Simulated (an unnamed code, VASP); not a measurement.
# LiTi8O16 (interstitial Li+ along c in rutile) in two plane-wave programs, part 2 of 3

Aim: how closely do two programs agree when they are given the same cell, functional and k mesh? The unnamed-code run is a path of several images between two structures; VASP solves one of them, and the two are compared there.

VASP 6.6.1 and the unnamed code.

So far: Set-up; the unnamed code: path of images, PBE.

## (3) VASP: single point, PBE, pair 1

Level of this step: VASP Kohn-Sham DFT of a periodic cell, PBE, VASP PAW PBE potentials, recommended, no spin polarisation; plane waves and PAW (Ti_sv, O, Li_sv) (VASP).

The same cell, functional, mesh and smearing now go to VASP, with its own data sets.

Lines of VASP's logs that name or quote its potential files are left out.

INCAR reads:

```
ALGO = Normal
EDIFF = 1E-6
ENCUT = 520
GGA = PE
ISIF = 2
ISMEAR = -1
LASPH = True
LCHARG = False
LREAL = Auto
LWAVE = False
NBANDS = 116
NELECT = 194.0
NELM = 60
PREC = Accurate
SIGMA = 0.01
```

POSCAR reads:

```
LiTi8O16
1.0
    4.6432645000      4.6432645000      0.0000000000
   -4.6432645000      4.6432645000      0.0000000000
    0.0000000000      0.0000000000      5.9277719800
Ti O Li
8 16 1
Direct
   -0.0000198136     -0.0245956266      0.0001982195
    0.5003577763      0.5253050952      0.0100626340
   -0.0108535708      0.4869595518      0.2400277887
    0.5101220273      0.0178261437      0.2356251227
   -0.0213317592      0.0269644342      0.5042695654
    0.5202763056      0.4762139869      0.5136869317
    0.0136931678      0.4957647793      0.7484775081
    0.4868787897      0.0047356768      0.7436299869
    0.3070595052      0.0005122474      0.0009522971
    0.8031913754      0.5132496760     -0.0038326373
    0.0127413590      0.8034122329      0.2590340865
    0.5067383088      0.3088406874      0.2416464407
    0.1932539057      0.4984187310      0.0008612005
    0.6988618676     -0.0117431389      0.0002041239
   -0.0080305569      0.1932989172      0.2417032917
    0.4889880816      0.6980556460      0.2594394665
    0.3062804197      0.0170362899      0.4988847429
    0.8058198063      0.4947815271      0.4990225687
    0.0114852385      0.8057361367      0.7373918927
    0.5057127372      0.3032687455      0.7589603674
    0.1939216472      0.4848169860      0.4977942826
    0.6937250721      0.0039498073      0.5013170227
   -0.0035449197      0.1949692937      0.7591730949
    0.4877023482      0.6938977954      0.7392872085
    0.2497278585      0.7509883402      0.4416823064
```

KPOINTS reads:

```
Automatic mesh
0
Gamma
  1 1 1
  0.25 0.25 0.25
```

Potentials, in the order of the species: Ti_sv, O and Li_sv (PBE family, release 64).

The run is started by

```bash
$ mpirun -np 1 vasp_std > vasp.out
```

Numbers of over 12 decimals in the logs are rounded to 6 here.

Log:

```text
[banner, memory and clock lines left out]
POSCAR found type information on POSCAR TiO Li
 POSCAR found :  3 types and      25 ions
 LDA part: xc-table for (Slater+PW92), standard interpolation
 POSCAR, INCAR and KPOINTS ok, starting setup
 FFT: planning ... GRIDC
 FFT: planning ... GRID_SOFT
 FFT: planning ... GRID
 WAVECAR not read
 entering main loop
N       E                     dE             d eps       ncg     rms          rms(c)
DAV:   1     0.326407106787E+04    0.32641E+04   -0.93282E+04   928   0.200E+03
DAV:   2     0.471151630632E+03   -0.27929E+04   -0.26722E+04   928   0.636E+02
DAV:   3    -0.228237372211E+03   -0.69939E+03   -0.67669E+03  1192   0.269E+02
DAV:   4    -0.289846124067E+03   -0.61609E+02   -0.61431E+02  1264   0.887E+01
DAV:   5    -0.295040994798E+03   -0.51949E+01   -0.51922E+01  1500   0.204E+01    0.621E+01
DAV:   6    -0.226335077879E+03    0.68706E+02   -0.44256E+02  1264   0.102E+02    0.242E+01
DAV:   7    -0.225467021362E+03    0.86806E+00   -0.70551E+01  1344   0.326E+01    0.145E+01
DAV:   8    -0.225180005745E+03    0.28702E+00   -0.13739E+01  1284   0.177E+01    0.708E+00
DAV:   9    -0.224812440406E+03    0.36757E+00   -0.52802E+00  1288   0.106E+01    0.263E+00
DAV:  10    -0.224811761645E+03    0.67876E-03   -0.40003E-01  1392   0.342E+00    0.817E-01
DAV:  11    -0.224829666775E+03   -0.17905E-01   -0.11425E-01  1360   0.154E+00    0.647E-01
DAV:  12    -0.224824515217E+03    0.51516E-02   -0.27127E-02  1336   0.837E-01    0.232E-01
DAV:  13    -0.224824604458E+03   -0.89241E-04   -0.64395E-03  1272   0.398E-01    0.137E-01
DAV:  14    -0.224824325100E+03    0.27936E-03   -0.20657E-03  1248   0.174E-01    0.652E-02
DAV:  15    -0.224824280141E+03    0.44958E-04   -0.35080E-04  1360   0.921E-02    0.232E-02
DAV:  16    -0.224824282036E+03   -0.18951E-05   -0.73709E-05  1296   0.375E-02    0.119E-02
DAV:  17    -0.224824283330E+03   -0.12940E-05   -0.15220E-05  1288   0.208E-02    0.571E-03
DAV:  18    -0.224824284668E+03   -0.13376E-05   -0.49356E-06   904   0.998E-03    0.441E-03
DAV:  19    -0.224824285432E+03   -0.76374E-06   -0.18150E-06   624   0.679E-03
   1 F= -.22482429E+03 E0= -.22482429E+03  d E =-.165853E-14
[... lines that VASP prints between these steps are left out ...]
```

Parts of OUTCAR (step 3):

```text
 ion  position               nearest neighbor table
   1  1.000  0.975  0.000-  11 1.91  19 1.92  14 1.98   9 2.02  15 2.02  23 2.03
   2  0.500  0.525  0.010-  16 1.86  24 1.95  12 1.98  10 1.99  13 2.03  20 2.08
   3  0.989  0.487  0.240-  10 1.90  15 1.93  18 1.95  13 1.95  21 2.04  11 2.09  25 2.71   7 2.92

   4  0.510  0.018  0.236-  14 1.88  12 1.91   9 1.93  22 1.99  17 2.06  16 2.11  25 2.74
   5  0.979  0.027  0.504-  23 1.87  22 1.88  15 1.90  19 2.02  11 2.08  17 2.15  25 2.57
   6  0.520  0.476  0.514-  20 1.85  18 1.88  12 1.95  24 1.97  16 2.11  21 2.15  25 2.57
   7  0.014  0.496  0.748-  21 1.90  13 1.90  23 1.98  18 2.01  10 2.02  19 2.04   3 2.92
   8  0.487  0.005  0.744-  17 1.88   9 1.93  20 1.97  22 1.98  24 2.04  14 2.06
   9  0.307  0.001  0.001-   8 1.93   4 1.93   1 2.02
  10  0.803  0.513  0.996-   3 1.90   2 1.99   7 2.02
  11  0.013  0.803  0.259-   1 1.91  25 1.93   5 2.08   3 2.09
  12  0.507  0.309  0.242-   4 1.91   6 1.95   2 1.98
  13  0.193  0.498  0.001-   7 1.90   3 1.95   2 2.03
  14  0.699  0.988  0.000-   4 1.88   1 1.98   8 2.06
  15  0.992  0.193  0.242-   5 1.90   3 1.93   1 2.02
  16  0.489  0.698  0.259-   2 1.86  25 1.94   6 2.11   4 2.11
  17  0.306  0.017  0.499-  25 1.82   8 1.88   4 2.06   5 2.15
  18  0.806  0.495  0.499-   6 1.88   3 1.95   7 2.01
  19  0.011  0.806  0.737-   1 1.92   5 2.02   7 2.04
  20  0.506  0.303  0.759-   6 1.85   8 1.97   2 2.08
  21  0.194  0.485  0.498-  25 1.82   7 1.90   3 2.04   6 2.15
  22  0.694  0.004  0.501-   5 1.88   8 1.98   4 1.99
  23  0.996  0.195  0.759-   5 1.87   7 1.98   1 2.03
  24  0.488  0.694  0.739-   2 1.95   6 1.97   8 2.04
  25  0.250  0.751  0.442-  21 1.82  17 1.82  11 1.93  16 1.94   5 2.57   6 2.57   3 2.71   4 2.74

----------------------------------------------------------------------------------------

  volume of cell :     255.6044

  direct lattice vectors                    reciprocal lattice vectors
     4.643264500  4.643264500  0.000000000     0.107682860  0.107682860  0.000000000
    -4.643264500  4.643264500  0.000000000    -0.107682860  0.107682860  0.000000000
     0.000000000  0.000000000  5.927771980     0.000000000  0.000000000  0.168697447

 k-point     4 :       0.2500   -0.2500    0.2500
  band No.  band energies     occupation
      1     -52.0961      2.00000
      2     -52.0927      2.00000
      3     -52.0890      2.00000
      4     -52.0795      2.00000
      5     -52.0612      2.00000
      6     -52.0395      2.00000
      7     -51.9720      2.00000
      8     -51.9709      2.00000
      9     -38.0050      2.00000
     10     -28.5644      2.00000
     11     -28.5514      2.00000
     12     -28.5100      2.00000
     13     -28.5032      2.00000
     14     -28.3720      2.00000
     15     -28.3638      2.00000
     16     -28.3607      2.00000
     17     -28.3536      2.00000
     18     -28.2979      2.00000
     19     -28.2928      2.00000
     20     -28.2817      2.00000
     21     -28.2782      2.00000
     22     -28.2719      2.00000
     23     -28.2643      2.00000
     24     -28.2614      2.00000
     25     -28.2468      2.00000
     26     -28.2403      2.00000
     27     -28.2353      2.00000
     28     -28.2131      2.00000
     29     -28.2063      2.00000
     30     -28.1900      2.00000
     31     -28.1863      2.00000
     32     -28.1774      2.00000
     33     -28.1749      2.00000
     34     -12.9542      2.00000
     35     -12.5464      2.00000
     36     -12.5090      2.00000
     37     -12.2693      2.00000
     38     -12.1820      2.00000
     39     -12.1022      2.00000
     40     -12.0694      2.00000
     41     -12.0615      2.00000
     42     -11.8395      2.00000
     43     -11.8187      2.00000
     44     -11.7765      2.00000
     45     -11.7602      2.00000
     46     -11.7443      2.00000
     47     -11.7120      2.00000
     48     -11.6511      2.00000
     49     -11.6315      2.00000
     50      -0.3031      2.00000
     51      -0.1879      2.00000
     52      -0.1286      2.00000
     53      -0.0003      2.00000
     54       0.0909      2.00000
[...]
109       7.7856      0.00000
 [bands above 109 left out]

------------------------ aborting loop because EDIFF is reached ----------------------------------------

  FORCE on cell =-STRESS in cart. coord.  units (eV):
  Direction    XX          YY          ZZ          XY          YZ          ZX
  --------------------------------------------------------------------------------------
  augment   596.59814   596.00491   601.44134     0.58255    -0.13264    -0.17677
  -------------------------------------------------------------------------------------
  Total       -4.7827989     -2.0641253     -5.2063096     -0.0030512     -0.1224702      0.0106129
  in kB      -29.9794993    -12.9383322    -32.6341452     -0.0191254     -0.7676665      0.0665236
  external PRESSURE =     -25.1839922 kB  Pullay stress =       0.0000000 kB

 VOLUME and BASIS-vectors are now :
 -----------------------------------------------------------------------------
  energy-cutoff  :      520.00
  volume of cell :      255.60
      direct lattice vectors                 reciprocal lattice vectors
     4.643264500  4.643264500  0.000000000     0.107682860  0.107682860  0.000000000
    -4.643264500  4.643264500  0.000000000    -0.107682860  0.107682860  0.000000000
     0.000000000  0.000000000  5.927771980     0.000000000  0.000000000  0.168697447

 POSITION                                       TOTAL-FORCE (eV/Angst)
 -----------------------------------------------------------------------------------
      0.11411      9.17223      0.00117         0.017715      0.035541      0.086219
     -0.11584      4.76242      0.05965         0.027617     -0.037204     -0.151055
      2.33179      6.85395      1.42283        -0.012640     -0.008103     -0.014353
      2.28586      2.45140      1.39673         0.053111     -0.058075      0.068267
      4.41901      4.66942      2.98920         0.100908      0.013345      0.036667
      0.20459      4.62697      3.04502        -0.065703     -0.032799     -0.131872
     -2.23839      2.36555      4.43680        -0.046130     -0.041852     -0.078182
      2.23872      2.28270      4.40807         0.081488     -0.003538      0.072589
      1.42338      1.42814      0.00565        -0.025915     -0.001698      0.009140
      1.34628      6.11258      5.90505        -0.029084     -0.034412      0.073774
     -3.67129      3.78962      1.53549        -0.023772     -0.025737      0.017986
      0.91889      3.78695      1.43243         0.022507      0.033842      0.049105
     -1.41696      3.21162      0.00511         0.049566      0.109999      0.037620
     -1.34374      7.83374      0.00121        -0.020633     -0.043415     -0.129806
      3.70844      5.50351      1.43276        -0.018422      0.031855     -0.069120
     -0.97076      5.51176      1.53790        -0.087623      0.044932      0.069405
      1.34304      1.50124      2.95728        -0.070202     -0.045035     -0.062714
      1.44423      6.03904      2.95809        -0.004866      0.054695      0.104350
     -3.68792      3.79458      4.37109         0.060121     -0.022816      0.011522
      0.94000      3.75631      4.49894        -0.003025     -0.013108      0.109489
     -1.35070      3.15156      2.95081         0.070303     -0.004270      0.015455
      3.20281      3.23949      2.97169        -0.014024     -0.016833     -0.075970
      3.72151      5.53210      4.50020        -0.051694      0.005936     -0.004509
     -0.95742      5.48648      4.38233        -0.012648      0.047169     -0.016594
     -2.32748      4.64659      2.61819         0.003047      0.011582     -0.027411
 -----------------------------------------------------------------------------------
    total drift:                               -0.001256     -0.014985     -0.029979

  FREE ENERGIE OF THE ION-ELECTRON SYSTEM (eV)
  ---------------------------------------------------
  free  energy   TOTEN  =      -224.8242854316 eV

  energy  without entropy=     -224.8242854316  energy(sigma->0) =     -224.82428543
```

This run has no spin polarisation, so a moment on Ti, if there is one, isn't seen.

## (4) Differences

Known differences besides the potentials themselves: the cutoff is 420 eV in the unnamed code and 520 eV in VASP (PREC = Accurate, projectors in real space). Total energies have different zeros and are not compared.

Forces on 7 of the 25 atoms, those with the largest forces and the largest differences (eV/Å; atoms numbered as in POSCAR):

```tsv
atom	unnamed code x, y, z	VASP x, y, z
Ti2	0.008, 0.004, -0.018	0.028, -0.037, -0.151
Ti6	0.011, -0.001, 0.016	-0.066, -0.033, -0.132
O13	0.001, 0.010, -0.004	0.050, 0.110, 0.038
O14	-0.022, -0.014, 0.012	-0.021, -0.043, -0.130
O16	-0.002, 0.003, 0.003	-0.088, 0.045, 0.069
O18	-0.012, -0.005, 0.009	-0.005, 0.055, 0.104
O20	-0.005, -0.002, -0.002	-0.003, -0.013, 0.109
```

The forces differ by 56 meV/Å r.m.s., where the r.m.s. force is 0.010 eV/Å in the unnamed code and 0.055 eV/Å in VASP: the atoms lie near their places of rest in the unnamed code, so a percentage would say little (all taken over all components). The cell carries a charge of +1 e against a uniform background, so its pressure also hangs on how the neutralising background is counted, and in a defect's cell a gap may be the spacing between its levels.

## (5) the unnamed code: path of images, PBE

A single point takes one fixed geometry, so differences don't come from the geometry; what else differs is listed under the comparison.

The unnamed-code run is a path of several images between two structures; VASP solves one of them, and the two are compared there.

This is the run of step 2 again, met here at its other cell.

## (6) VASP: single point, PBE, pair 2

The same cell, functional, mesh and smearing now go to VASP, with its own data sets.

INCAR reads:

```
SYSTEM = LiTi8O16
ALGO = Normal
EDIFF = 1E-7
ENCUT = 520
GGA = PE
ISIF = 2
ISMEAR = -1
LASPH = .TRUE.
LCHARG = .FALSE.
LREAL = Auto
LWAVE = .FALSE.
NBANDS = 116
NELECT = 194.0
NELM = 60
PREC = Accurate
SIGMA = 0.01
```

POSCAR reads:

```
LiTi8O16
1.0
    4.6432645000      4.6432645000      0.0000000000
   -4.6432645000      4.6432645000      0.0000000000
    0.0000000000      0.0000000000      5.9277719800
Ti O Li
8 16 1
Direct
   -0.0046988493     -0.0271830304     -0.0096506749
    0.5040201780      0.5287310253      0.0058345699
    0.0071597257      0.4906066626      0.2520854387
    0.4942011165      0.0138145264      0.2410576866
   -0.0228587021      0.0241788940      0.4897887452
    0.5234641490      0.4760490168      0.5048529211
    0.0011470378      0.4849516972      0.7605741272
    0.4976872414      0.0122834915      0.7496791400
    0.3069414848      0.0035383511     -0.0008767206
    0.8024500866      0.5160020499     -0.0040924314
    0.0165509632      0.8055861345      0.2616642484
    0.5062370451      0.3086342594      0.2392392968
    0.1932816879      0.4977039322     -0.0010924847
    0.6971926755     -0.0152603842      0.0027801339
   -0.0075503991      0.1954524667      0.2392526239
    0.4845696385      0.6969391901      0.2625952896
    0.3085189310      0.0205461050      0.5006491495
    0.8057226764      0.4969082636      0.4973300272
    0.0156543957      0.8033859583      0.7363783585
    0.5082380080      0.3063223084      0.7589684649
    0.1919310218      0.4800520194      0.4985303095
    0.6947651808      0.0045006051      0.5009565162
   -0.0066176501      0.1917436536      0.7587299267
    0.4833961106      0.6958360869      0.7368539166
    0.2505394642      0.7502127006      0.5101235355
```

KPOINTS is that of step 3.

The run is started by

```bash
$ mpirun -np 1 vasp_std > vasp.out
```

Log:

```text
[... set-up lines as in an earlier step ...]
 entering main loop
N       E                     dE             d eps       ncg     rms          rms(c)
DAV:   1     0.326317001525E+04    0.32632E+04   -0.93260E+04   928   0.200E+03
DAV:   2     0.471819876100E+03   -0.27914E+04   -0.26708E+04   928   0.636E+02
DAV:   3    -0.226893979350E+03   -0.69871E+03   -0.67632E+03  1184   0.270E+02
DAV:   4    -0.289711270771E+03   -0.62817E+02   -0.62633E+02  1264   0.895E+01
[...]
DAV:  18    -0.224803637607E+03   -0.10419E-05   -0.41808E-06  1280   0.811E-03    0.398E-03
DAV:  19    -0.224803638371E+03   -0.76395E-06   -0.11818E-06  1152   0.518E-03    0.195E-03
DAV:  20    -0.224803638439E+03   -0.68121E-07   -0.23286E-07   672   0.266E-03
   1 F= -.22480364E+03 E0= -.22480364E+03  d E =-.469464E-15
[... lines that VASP prints between these steps are left out ...]
```

OUTCAR, selected parts (step 6):

```text
 POSITION                                       TOTAL-FORCE (eV/Angst)
 -----------------------------------------------------------------------------------
      0.10440      9.13849      5.87056         0.039626      0.067120      0.165109
     -0.11474      4.79534      0.03459        -0.026061     -0.060085     -0.153865
     -2.24477      2.31126      1.49431        -0.087616     -0.002708     -0.107054
      2.23056      2.35885      1.42894         0.072719      0.024871      0.120950
      4.42486      4.64939      2.90336         0.098853      0.070488      0.138680
      0.22016      4.64100      2.99265        -0.096229     -0.065369     -0.114350
     -2.24643      2.25708      4.50851        -0.067502      0.010401     -0.110145
      2.25386      2.36793      4.44393         0.050228      0.002229      0.073449
      1.40878      1.44164      5.92257        -0.054995     -0.091529     -0.055220
      1.33005      6.12192      5.90351         0.015830      0.022597      0.165908
     -3.66370      3.81740      1.55109         0.004426     -0.038037      0.007579
      0.91752      3.78366      1.41816         0.032974      0.027287      0.043205
     -1.41351      3.20843      5.92130         0.046555      0.065913      0.042336
     -1.33516      7.80966      0.01648        -0.014473     -0.016297     -0.157286
[...]
-----------------------------------------------------------------------------------
    total drift:                               -0.016872      0.019153     -0.003069

  FREE ENERGIE OF THE ION-ELECTRON SYSTEM (eV)
  ---------------------------------------------------
  free  energy   TOTEN  =      -224.8036384386 eV

  energy  without entropy=     -224.8036384386  energy(sigma->0) =     -224.80363844
```

The run ends at a pressure of -2.79 GPa, with forces up to 0.18 eV/Å.

## (7) Side by side

Forces on 7 of the 25 atoms, those with the largest forces and the largest differences (eV/Å; atoms numbered as in POSCAR):

```tsv
atom	unnamed code x, y, z	VASP x, y, z
Ti1	0.012, -0.004, -0.004	0.040, 0.067, 0.165
Ti2	0.005, 0.004, 0.009	-0.026, -0.060, -0.154
Ti4	0.003, 0.011, 0.005	0.073, 0.025, 0.121
Ti5	0.003, -0.003, 0.001	0.099, 0.070, 0.139
Ti6	-0.002, 0.008, 0.005	-0.096, -0.065, -0.114
O10	-0.003, -0.003, 0.002	0.016, 0.023, 0.166
O14	0.002, 0.001, -0.001	-0.014, -0.016, -0.157
```

The forces differ by 71 meV/Å r.m.s., where the r.m.s. force is 0.004 eV/Å in the unnamed code and 0.071 eV/Å in VASP: the atoms lie near their places of rest in the unnamed code, so a percentage would say little (all taken over all components). The cell carries a charge of +1 e against a uniform background, so its pressure also hangs on how the neutralising background is counted, and in a defect's cell a gap may be the spacing between its levels.

## A fault in the set-up: VASP summed other k points than those typed

The KPOINTS of VASP's single point of LiTi8O16 at PBE with EDIFF = 1e-7 asks for a 1×1×1 mesh shifted by a quarter step, which is 1 point. The lattice's rotations don't map that mesh onto itself, and VASP adds its images, so it ran on 4 points. The two programs therefore didn't have the same mesh.

The rerun sets ISYM = -1, which keeps the points as typed. Changes to INCAR:

```diff
+KPAR = 2
+ISYM = -1
```

KPAR shares the k points among the ranks. The runs of the test:

| run | k points | pressure (GPa) | largest force (eV/Å) |
| --- | --- | --- | --- |
| first run | 4 | -2.79 | 0.184 |
| the same again | 4 | -2.79 | 0.184 |
| rerun | 1 | -2.82 | 0.069 |

The first run was on 1 MPI rank of an x86-64 processor (model not recorded), shared host. The new runs used another build of VASP 6.6.1, on 2 MPI ranks of AMD EPYC (Zen 4) in a virtual machine, shared host.

The same test was made on these other runs of the study:

| run | quantity | first | rerun |
| --- | --- | --- | --- |
| PBE single point, EDIFF 1e-06 | gap (eV) | 2.543 | 2.561 |
| PBE single point, EDIFF 1e-06 | largest force (eV/Å) | 0.151 | 0.083 |
| PBE single point, EDIFF 1e-07 | gap (eV) | 2.511 | 2.564 |
| PBE single point, EDIFF 1e-06 | largest force (eV/Å) | 0.158 | 0.083 |

The largest force goes from 0.184 to 0.069 eV/Å (-62.4 %). Single force components change by up to 0.155 eV/Å. The rerun's values are the ones to compare with the unnamed code's, although the first run had more k points.

The r.m.s. difference from the unnamed code's forces, PBE single point, EDIFF 1e-07, goes from 71 to 25 meV/Å. The r.m.s. difference from the unnamed code's forces, PBE single point, EDIFF 1e-06, goes from 56 to 25 meV/Å.

(Part 2 of 3 ends here.)

[Lines on the potential files, build, host, timing and source positions are cut from VASP's logs without a mark.]

[Logs are printed without paths, hosts, clocks, repeated set-up lines and the standing remarks that a program may print on its own settings, such as how far it seeks lower states.]

[Hosts, paths, dates, database ids (printed as entryN), source tags and the programs' standing remarks are cut or masked in the printed files.]

[VASP runs that did not converge can be left out without a line of their own.]
